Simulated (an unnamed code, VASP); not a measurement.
# TiTe2 in two plane-wave programs

Wanted: the spread between two codes on one cell, functional and k mesh. The cell is taken from a series of runs on this material, whose earlier steps may have relaxed, scaled, displaced or heated it; both programs get it as it stands.

Method: plane waves, with VASP 6.6.1 beside it; LDA, in the unnamed code.

### 1. The structure

The cell holds 3 atoms: 1 Ti and 2 Te. Its edges and angles: a = 3.610 Å, b = 3.610 Å, c = 31.000 Å, α = 90.0°, β = 90.0°, γ = 120.0°. It derives from TiTe2. Vacuum lies along c.

### 2. The unnamed code: zone-centre phonons, LDA

The unnamed code runs on its PAW soft_1 files.

Second derivatives magnify differences that forces hide, and they need a tight electronic threshold.

File input.yaml:

```yaml
crystal:
  lattice:
    - [3.60951161, 0.0, 0.0]
    - [-1.804755805, 3.1259287495, 0.0]
    - [0.0, 0.0, 31.0]
  atoms:
    - { symbol: Ti, position: [0.3333333333, 0.6666666667, 0.3225806452] }
    - { symbol: Te, position: [0.6666666667, 0.3333333333, 0.3800517037] }
    - { symbol: Te, position: [0.6666666667, 0.3333333333, 0.2651095866] }
  periodic: [true, true, false]
kpoints:
  mp_grid: { grid: [18, 18, 1] }
hamiltonian:
  xc: lda
  pseudopotentials: { kind: paw, paw: { folder: soft_1 }, xc_functional: pbe }
scf:
  occupations: { method: methfessel_paxton, width: 0.2 }
output:
  eigenvalues: true
phonons:
  method: dfpt
```

The run is started by

```console
> dft run input.yaml --threads 4 --pin off --max-ram 16384MiB --backend cpu --events-out ev --progress --plain --runs-dir out
```

Numbers of over 12 decimals in the logs are rounded to 6 here.

The log of the run:

```text
Warning: crystal.symmetry: narrowed to the stabiliser of the run's FFT grids — unitary ops 12 → 6. A phonons.method: dfpt run fills in the rows of the dynamical matrix that it does not solve by its symmetry operations, which is exact only for operations that map its FFT grids onto themselves: filled in by any other, the frequencies could depend on the order in which like atoms are typed, or, by more than the grids' own error, on where the crystal sits among the grids' points. Excluded: 6 operations. The run can therefore solve more perturbations, solve them on more k-points, or both, and cost more. [rest of the remark cut]
Engine: dft, aarch64-unknown-linux-gnu
Pseudopotentials: kind: paw
Pseudopotential: Ti, paw, valence charge 12, recommended cutoff 420 eV (normal), soft_1/Ti.paw
Pseudopotential: Te, paw, valence charge 16, recommended cutoff 420 eV (normal), soft_1/Te.paw
Functional definition: SPW92
  exchange = slater_x
  correlation = pw_c
Crystal: 3 atoms, lattice volume = 349.775 Å³
Basis set: ecut = 420 eV, 6715 PW (Γ), exchange–correlation on 50×50×432 points (8 copies of the dense FFT grid, shifted against one another)
Bands: 27, of which v1, the nominal top of the filled ones, is band 22 counted from 1 (21 counted from 0)
Symmetry: 12 space group operations
k-points: 91 of 324 (irreducible under 2 space group operations, time reversal used)
Non-local potential: Ti, projectors of the file, l = 0: 3, l = 1: 2, l = 2: 3, l = 3: 1
Non-local potential: Te, projectors of the file, l = 0: 2, l = 1: 2, l = 2: 2, l = 3: 1
PAW form: soft (Blöchl's): semilocal exchange-correlation on the pseudo side does not see the compensation charge
PAW frozen core: Ti, regenerated for the run's functional, and the local potential with it (the file was generated under x = pbe(κ = 0.804, μ = 0.219515), c = pbe(β = 0.066725))
PAW frozen core: Te, regenerated for the run's functional, and the local potential with it (the file was generated under x = pbe(κ = 0.804, μ = 0.219515), c = pbe(β = 0.066725))
PAW one-centre angular grid: Ti, 590 points (default); XC on 64 Gauss nodes
PAW one-centre angular grid: Te, 590 points (default); XC on 64 Gauss nodes
Initial density: superposition of atomic densities (neutral atoms: chi_scale 0, normalization atom)
Initial wavefunctions: pseudopotential atomic-orbital guess
Functional: x = slater, c = lda
SCF iter   1: F=—  HF=-16106.950516 eV  |F-HF|=—  |Δ(HF+E_count)|=         —  Δρ=1.49e-2  dr2=2.50e0  ethr=3.10e-3  ⟨swp⟩=14.1  Hψ=17628  notcnv=0
preconditioner: auto → LDOS  [metal: Δε(μ)=0.018 eV  Ē_g=6.390 eV  σ=0.200 eV  W_gap=0.08  n_scr=18 (ndim 8)  ℏωp=7.9 eV  f_vac=0.744  D(μ)=1.66/eV (n_scr^D=8)  β→1.0]
SCF iter   2: F=—  HF=-16107.007144 eV  |F-HF|=—  |Δ(HF+E_count)|=   5.66e-2  S|Δr|=    0.00e0  Δρ=1.35e-2  dr2=3.70e0  ethr=3.10e-3  ⟨swp⟩=4.4  Hψ=6670  notcnv=0
SCF iter   3: F=—  HF=-16106.455729 eV  |F-HF|=—  |Δ(HF+E_count)|=   5.51e-1  S|Δr|=    0.00e0  Δρ=2.57e-3  dr2=6.88e-2  ethr=3.10e-3  ⟨swp⟩=4.0  Hψ=5722  notcnv=0
SCF iter   4: F=—  HF=-16106.445065 eV  |F-HF|=—  |Δ(HF+E_count)|=   1.07e-2  S|Δr|=    0.00e0  Δρ=9.43e-4  dr2=4.23e-3  ethr=1.56e-4  ⟨swp⟩=2.4  Hψ=3994  notcnv=0
SCF iter   5: F=—  HF=-16106.444394 eV  |F-HF|=—  |Δ(HF+E_count)|=   6.71e-4  S|Δr|=    0.00e0  Δρ=2.73e-4  dr2=2.75e-4  ethr=9.62e-6  ⟨swp⟩=3.9  Hψ=6193  notcnv=0
SCF iter   6: F=—  HF=-16106.444377 eV  |F-HF|=—  |Δ(HF+E_count)|=   1.76e-5  S|Δr|=    0.00e0  Δρ=7.95e-5  dr2=2.26e-5  ethr=6.24e-7  ⟨swp⟩=3.2  Hψ=5569  notcnv=0
SCF iter   7: F=—  HF=-16106.444385 eV  |F-HF|=—  |Δ(HF+E_count)|=   8.28e-6  S|Δr|=    0.00e0  Δρ=2.62e-5  dr2=3.51e-6  ethr=5.15e-8  ⟨swp⟩=3.4  Hψ=5179  notcnv=0
SCF iter   8: F=—  HF=-16106.444450 eV  |F-HF|=—  |Δ(HF+E_count)|=   6.46e-5  S|Δr|=    0.00e0  Δρ=3.89e-6  dr2=6.85e-8  ethr=7.99e-9  ⟨swp⟩=3.5  Hψ=5375  notcnv=0
SCF iter   9: F=—  HF=-16106.444450 eV  |F-HF|=—  |Δ(HF+E_count)|=   7.07e-8  S|Δr|=    0.00e0  Δρ=7.82e-7  dr2=3.46e-9  ethr=1.56e-10  ⟨swp⟩=3.5  Hψ=5841  notcnv=0
SCF iter  10: F=—  HF=-16106.444450 eV  |F-HF|=—  |Δ(HF+E_count)|=   2.09e-8  S|Δr|=    0.00e0  Δρ=1.33e-7  dr2=9.94e-11  ethr=7.87e-12  ⟨swp⟩=3.5  Hψ=5344  notcnv=0
SCF iter  11: F=-16106.444450 eV  HF=-16106.444450 eV  |F-HF|=5.46e-12  |Δ(HF+E_count)|=   2.42e-9  S|Δr|=    0.00e0  Δρ=2.55e-8  dr2=1.97e-12  ethr=1.00e-12  ⟨swp⟩=15.7  Hψ=19560  notcnv=0
SCF 1 converged in 11 iterations: F = -16106.444450 eV  dr2 = 1.97e-12
  greatest PAW one-centre occupation: 0.999 electrons in one spin orbital (limit 2), on the Te atom at site 1 (counted from 0), in its partial waves of l = 2
DFPT response loops at Γ: preconditioner auto → none (partly filled bands, converged f_vac=0.749); β = 0.50; Broyden in place of MSR1
SCF converged after 11 iterations
Stability not checked: this state was not tested for a lower state beside it, because cold or Methfessel-Paxton smearing, or corrected tetrahedra, fill the levels in a way that the test cannot read (fill_not_monotonic; see scf.lower_state_search)
Free energy (F): -16106.444450 eV
Harris-Foulkes:  -16106.444450 eV  (|F-HF|=5.46e-12)
Internal energy: -16106.449300 eV  (E = F + TS)
E sigma→0 (E₀):  -16106.445662 eV
Entropy (-TS):   0.004850 eV (1.617 meV/atom)
Fermi energy:    -5.375104 eV
--- Per-component energies (eV) ---
  E_band       = -1335.365223
  E_kinetic    = 629.373511
  E_local      = -95716.120513  (includes V_loc(G=0)·N_el)
  E_nonlocal   = 209.785458
  E_hartree    = 47433.371519
  E_xc         = -359.527114
  E_vxc        = -350.738070  (∫ρ·V_xc dr)
  E_paw        = -10033.192633  (= ΣΔE_a)
  E_vpaw       = -974.408518  (= ΣTr[D̂ρ^β])
  E_aug_tail   = 0.000050  (compensation charges beyond the density's cutoff)
  E_ewald      = 41728.177186
  E_core_change = 1.683235  (= ΣΔE_core)
  E_smearing   = 0.004850  (= −TS)
  E_closure    = 0.000000  (closes the sum)
  Σ components = -16106.444450   (vs F -16106.444450, Δ=0.00e0)
--- Band table (eV; the first three rows and the last of 91) ---
  k-point 0: bands = [... 18 lower, -6.0916, -6.0916, -5.2959, -5.2959, -4.7522, -2.2765, -2.2765, -2.1329, ... 1 higher]
  k-point 1: bands = [... 18 lower, -6.2122, -6.0738, -5.3542, -5.3523, -4.7577, -2.4484, -2.3582, -2.2468, ... 1 higher]
  k-point 2: bands = [... 18 lower, -6.5597, -6.0229, -5.5465, -5.5127, -4.7855, -2.7975, -2.7803, -2.4224, ... 1 higher]
  k-point 90: bands = [... 18 lower, -8.0816, -7.5893, -7.5121, -6.1670, -4.8495, -3.5203, -3.3547, -2.9513, ... 1 higher]
--- Phonons (Γ-DFPT): 6 representative perturbations + reference, on 91 of 324 k-points (Σ response iterations 30) ---
  ASR residual: 7.228e-5 → 0.000e0 eV/Å²; symmetrization residual: 4.351e-5 eV/Å²
  The last average, over the group as it would stand without the narrowing to the FFT grids, took up to 6.037e-6 eV/Å² of the zone centre's force constants
  ASR residual per site (eV/Å²): 7.23e-5 4.55e-5 4.77e-5
  Γ frequencies (cm⁻¹): 0.00 0.00 0.00 63.93 63.93 115.58 115.58 151.13 261.03
  non-analytic LO–TO correction: not included (Born effective charges unavailable; polar crystals: no LO–TO splitting at Γ)
```

The job ended after 3.6 min (4 threads of Arm Neoverse V1, shared host; peak memory 2.6 GiB).

(Part 1 of 2 ends here.)

[Lines on the potential files, build, host, timing and source positions are cut from VASP's logs without a mark.]

[Logs are printed without paths, hosts, clocks, repeated set-up lines and the standing remarks that a program may print on its own settings, such as how far it seeks lower states.]

[Hosts, paths, dates, database ids (printed as entryN), source tags and the programs' standing remarks are cut or masked in the printed files.]

[VASP runs that did not converge can be left out without a line of their own.]
